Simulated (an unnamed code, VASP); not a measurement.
# BP in two plane-wave programs, part 3 of 3

One calculation is typed for both programs; each brings its own data sets. How far apart do they land? The cell is taken from a series of runs on this material, whose earlier steps may have relaxed, scaled, displaced or heated it; both programs get it as it stands.

VASP 6.6.1 and the unnamed code.

So far: The starting structure; the unnamed code: zone-centre phonons, LDA, pair 1; VASP: zone-centre phonons, LDA, pair 1; Comparison.

## Step 5: VASP: zone-centre phonons, LDA, pair 2

Level of this step: LDA; plane waves and PAW (B, P) (VASP).

Second derivatives magnify differences that forces hide, and they need a tight electronic threshold.

The input, INCAR:

```
SYSTEM = BP
PREC = Accurate
ENCUT = 500
EDIFF = 1E-08
NELM = 120
ISMEAR = 0
SIGMA = 0.01
LREAL = .FALSE.
ALGO = Normal
GGA = CA
NBANDS = 10
LORBIT = 11
LWAVE = .FALSE.
LCHARG = .FALSE.
ISIF = 2
LDIPOL = .TRUE.
IDIPOL = 3
DIPOL = 0.5 0.5 0.42
LVHAR = .TRUE.
IBRION = 8
LASPH = .TRUE.
GGA_COMPAT = .FALSE.
EFERMI = MIDGAP
NELMDL = -8
KPAR = 2
```

The input, POSCAR:

```
BP
1.0
    3.1154935661      0.0000000000      0.0000000000
   -1.5577467831      2.6980965736      0.0000000000
    0.0000000000      0.0000000000     23.8000000000
B P
1 1
Direct
    0.3333333333      0.6666666667      0.4201680672
    0.6666666667      0.3333333333      0.4201680672
```

The input, KPOINTS:

```
Automatic mesh
0
Gamma
12 12 1
0 0 0
```

The projector-augmented-wave data sets are B and P (LDA family, release 64).

On the command line:

```bash
> mpirun -np 2 vasp_std
```

Numbers of over 12 decimals in the logs are rounded to 6 here.

The program printed:

```text
[... set-up lines as in an earlier step ...]
 entering main loop
       N       E                     dE             d eps       ncg     rms          rms(c)
DAV:   1     0.526003591319E+02    0.52600E+02   -0.26472E+03   380   0.516E+02
DAV:   2    -0.988278696243E+01   -0.62483E+02   -0.54809E+02   576   0.968E+01
DAV:   3    -0.145881502945E+02   -0.47054E+01   -0.47010E+01   544   0.381E+01
DAV:   4    -0.146377792993E+02   -0.49629E-01   -0.49619E-01   660   0.439E+00
[...]
DAV:  25    -0.133089034181E+02   -0.10616E-06   -0.15217E-09   494   0.195E-04    0.157E-04
DAV:  26    -0.133089034760E+02   -0.57913E-07   -0.34835E-10   428   0.721E-05    0.311E-05
DAV:  27    -0.133089034802E+02   -0.41822E-08   -0.77545E-12   502   0.193E-05
   1 F= -.13308903E+02 E0= -.13308903E+02  d E =0.000000E+00
 Linear response reoptimize wavefunctions to high precision
DAV:   1    -0.133089034806E+02   -0.41825E-09    0.80179E-12   410   0.150E-05
DAV:   2    -0.133089034806E+02   -0.13870E-10    0.18921E-11   598   0.977E-07
 Linear response DOF=           4
 Linear response progress:
[...]
RMM:  10    -0.454836243456E-01   -0.12346E-06   -0.10920E-07  3069   0.158E-04    0.925E-06
RMM:  11    -0.454835812028E-01    0.43143E-07   -0.21102E-07  2994   0.138E-04    0.924E-06
RMM:  12    -0.454835758840E-01    0.53188E-08    0.17116E-08  3136   0.133E-04    0.553E-06
 first order change of Fermi-energy  -0.44171E-04
 force on displaced ion       2 direction 1 : -32.677   0.022   0.000
 Linear response progress:
  Degree of freedom:   4/  4
       N       E                     dE             d eps       ncg     rms          rms(c)
RMM:   1    -0.724902382254E-01   -0.72490E-01    0.44348E-03   834   0.112E+00
RMM:   2    -0.725866022825E-01   -0.96364E-04   -0.77636E-04   721   0.184E-01    0.117E-01
RMM:   3    -0.716238358439E-01    0.96277E-03   -0.77529E-04   669   0.108E-01    0.669E-02
RMM:   4    -0.716154260701E-01    0.84098E-05   -0.17502E-04   739   0.529E-02    0.251E-02
[...]
RMM:  20    -0.721829902097E-01   -0.82661E-08    0.10903E-07   732   0.114E-04    0.139E-06
RMM:  21    -0.721829908846E-01   -0.67485E-09    0.12454E-07   723   0.114E-04    0.164E-06
RMM:  22    -0.721829909852E-01   -0.10058E-09   -0.17012E-07   701   0.113E-04    0.164E-06
 first order change of Fermi-energy   0.68611E-01
 force on displaced ion       2 direction 3 :  -0.000   0.000  -8.037
 Linear response finished
```

From OUTCAR (step 5):

```text
  Total        2.2190575      2.2190575     -0.0090430     -0.0000000     -0.0000000      0.0000000
  in kB       17.7712444     17.7712444     -0.0724206     -0.0000000     -0.0000000      0.0000000
  external PRESSURE =      11.8233561 kB  Pullay stress =       0.0000000 kB

 POSITION                                       TOTAL-FORCE (eV/Angst)
 -----------------------------------------------------------------------------------
     -0.00000      1.79873     10.00000         0.000000      0.000000      0.000000
      1.55775      0.89937     10.00000        -0.000000     -0.000000      0.000000
 -----------------------------------------------------------------------------------
    total drift:                               -0.000000      0.000000      0.000004

[... 1 part as in an earlier step ...]

[... 1 further part left out ...]
```

## Step 6: unnamed code: zone-centre phonons, LDA, pair 2

The same cell, functional (in two slightly different forms) and mesh now go to the unnamed code, which takes its cutoff from its data sets.

The cell is taken from a series of runs on this material, whose earlier steps may have relaxed, scaled, displaced or heated it; both programs get it as it stands.

The input, input.yaml:

```yaml
crystal:
  lattice:
    - [3.1154935661, 0.0, 0.0]
    - [-1.5577467831, 2.6980965736, 0.0]
    - [0.0, 0.0, 23.8]
  atoms:
    - { symbol: B, position: [0.3333333333, 0.6666666667, 0.4201680672] }
    - { symbol: P, position: [0.6666666667, 0.3333333333, 0.4201680672] }
  periodic: [true, true, false]
kpoints:
  mp_grid: { grid: [12, 12, 1] }
hamiltonian:
  xc: lda
  pseudopotentials: { kind: paw, paw: { folder: soft_1 }, xc_functional: pbe }
scf:
  occupations: { method: fixed }
output:
  eigenvalues: true
phonons:
  method: dfpt
```

On the command line:

```bash
> dft run input.yaml --threads 4 --pin off --max-ram 16384MiB --backend cpu --events-out ev --progress --plain --runs-dir out
```

The program printed:

```text
[...]
Crystal: 2 atoms, lattice volume = 200.060 Å³
Basis set: ecut = 420 eV, 3883 PW (Γ), exchange–correlation on 48×48×320 points (8 copies of the dense FFT grid, shifted against one another)
Bands: 8, of which v1, the nominal top of the filled ones, is band 4 counted from 1 (3 counted from 0)
Symmetry: 12 space group operations
[...]
E sigma→0 (E₀):  -875.541285 eV
Fermi energy:    -5.155962 eV
[...]
--- Band table (eV; the first three rows and the last of 43) ---
[...]
° read free of the cell's end (the report's vacuum.weakly_bound_levels)
[...]
ASR residual: 3.444e-4 → 0.000e0 eV/Å²; symmetrization residual: 1.593e-6 eV/Å²
[...]
ASR residual per site (eV/Å²): 3.44e-4 1.91e-4
  Γ frequencies (cm⁻¹): 0.00 0.00 0.00 291.27 1056.06 1056.06
[...]
[key lines of the parts left out:]
SCF converged after 9 iterations
Free energy (F): -875.541285 eV
```

The job ended after 8.2 s (4 threads of Arm Neoverse V1, shared host; peak memory 0.55 GiB).

## Step 7: Differences

Compared:

```csv
quantity,unnamed code,VASP,difference
frequency 1 of the sorted lists (cm⁻¹),0.0,-211.5,+211.5
```

That frequency is where the two lists differ most. Here are all the zone-centre modes by rising frequency (cm⁻¹; imaginary ones negative). Three are rigid translations and should lie at zero:

```
program                                      modes
 unnamed      0.0, 0.0, 0.0, 291.3, 1056.1, 1056.1
   VASP  -211.5, -0.1, -0.1, 309.5, 1053.2, 1053.2
```

Not compared: the zone-centre modes one by one (VASP has an acoustic mode far from zero). Where the cell holds vacuum, a pressure given here is an average over it and none of the material.

## Step 8: Summary of results

```yaml
difference_in_frequency_1_of_the_sorted_lists_zone_centre_phonons_lda_pair_1: 222 cm⁻¹
difference_in_frequency_1_of_the_sorted_lists_zone_centre_phonons_lda_pair_2: 211 cm⁻¹
```

The difference in frequency 1 of the sorted lists is 222 cm⁻¹ (zone-centre phonons, LDA, pair 1). What causes the difference of the zone-centre phonons, LDA, pair 1 pair stays open here. What causes the difference of the zone-centre phonons, LDA, pair 2 pair stays open here. How closely two codes agree says nothing of how well the functional describes the real material.

## A fault in the set-up: the dipole correction in a response run

The input of VASP's phonon run in step 5 combines linear response (IBRION = 8) with the dipole correction (LDIPOL). VASP doesn't warn of that, but in this version the combination can spoil the modes that move atoms along the normal. The modes show it: a free slab can be moved in any direction at no cost, so three of them must be zero, yet only two lie within 10 cm⁻¹ of zero.

The rerun leaves the dipole correction out. Changes to INCAR:

```diff
-LDIPOL = .TRUE.
-IDIPOL = 3
-DIPOL = 0.5 0.5 0.42
-LVHAR = .TRUE.
```

Before and after:

| run | LDIPOL |
| --- | --- |
| first run | on |
| rerun | off |
| finite displacements | on |

The modes in cm⁻¹, with imaginary ones negative and each column sorted, so that a row need not be the same vibration throughout:

| no. | first run | rerun | finite displacements | unnamed code, unchanged |
| --- | --- | --- | --- | --- |
| 1 | -211.5 | -0.1 | 0.0 | 0.0 |
| 2 | -0.1 | -0.1 | 0.0 | 0.0 |
| 3 | -0.1 | -0.1 | 0.0 | 0.0 |
| 4 | 309.5 | 292.9 | 293.1 | 291.3 |
| 5 | 1053.2 | 1053.3 | 1053.3 | 1056.1 |
| 6 | 1053.2 | 1053.3 | 1053.3 | 1056.1 |

Finite displacements (IBRION = 6) are an independent check, and do work with the dipole correction. Row by row, the rerun and that check differ by at most 0.2 cm⁻¹. The first run was on 2 MPI ranks of Intel Xeon Platinum 8259CL at 2.50GHz (Skylake/Cascade Lake), shared host. The new runs used another build of VASP 6.6.1, on 2 MPI ranks of AMD EPYC (Zen 4) in a virtual machine, shared host.

Row by row, the first run and the rerun differ most at no. 1 (-211.5 against -0.1 cm⁻¹) and no. 4 (309.5 against 292.9 cm⁻¹). Row by row, the rerun and the unnamed code differ by at most 2.9 cm⁻¹. These values supersede the first ones. Other numbers and conclusions above still rest on the first settings, and may be off too.

[Lines on the potential files, build, host, timing and source positions are cut from VASP's logs without a mark.]

[Logs are printed without paths, hosts, clocks, repeated set-up lines and the standing remarks that a program may print on its own settings, such as how far it seeks lower states.]

[Hosts, paths, dates, database ids (printed as entryN), source tags and the programs' standing remarks are cut or masked in the printed files.]

[VASP runs that did not converge can be left out without a line of their own.]
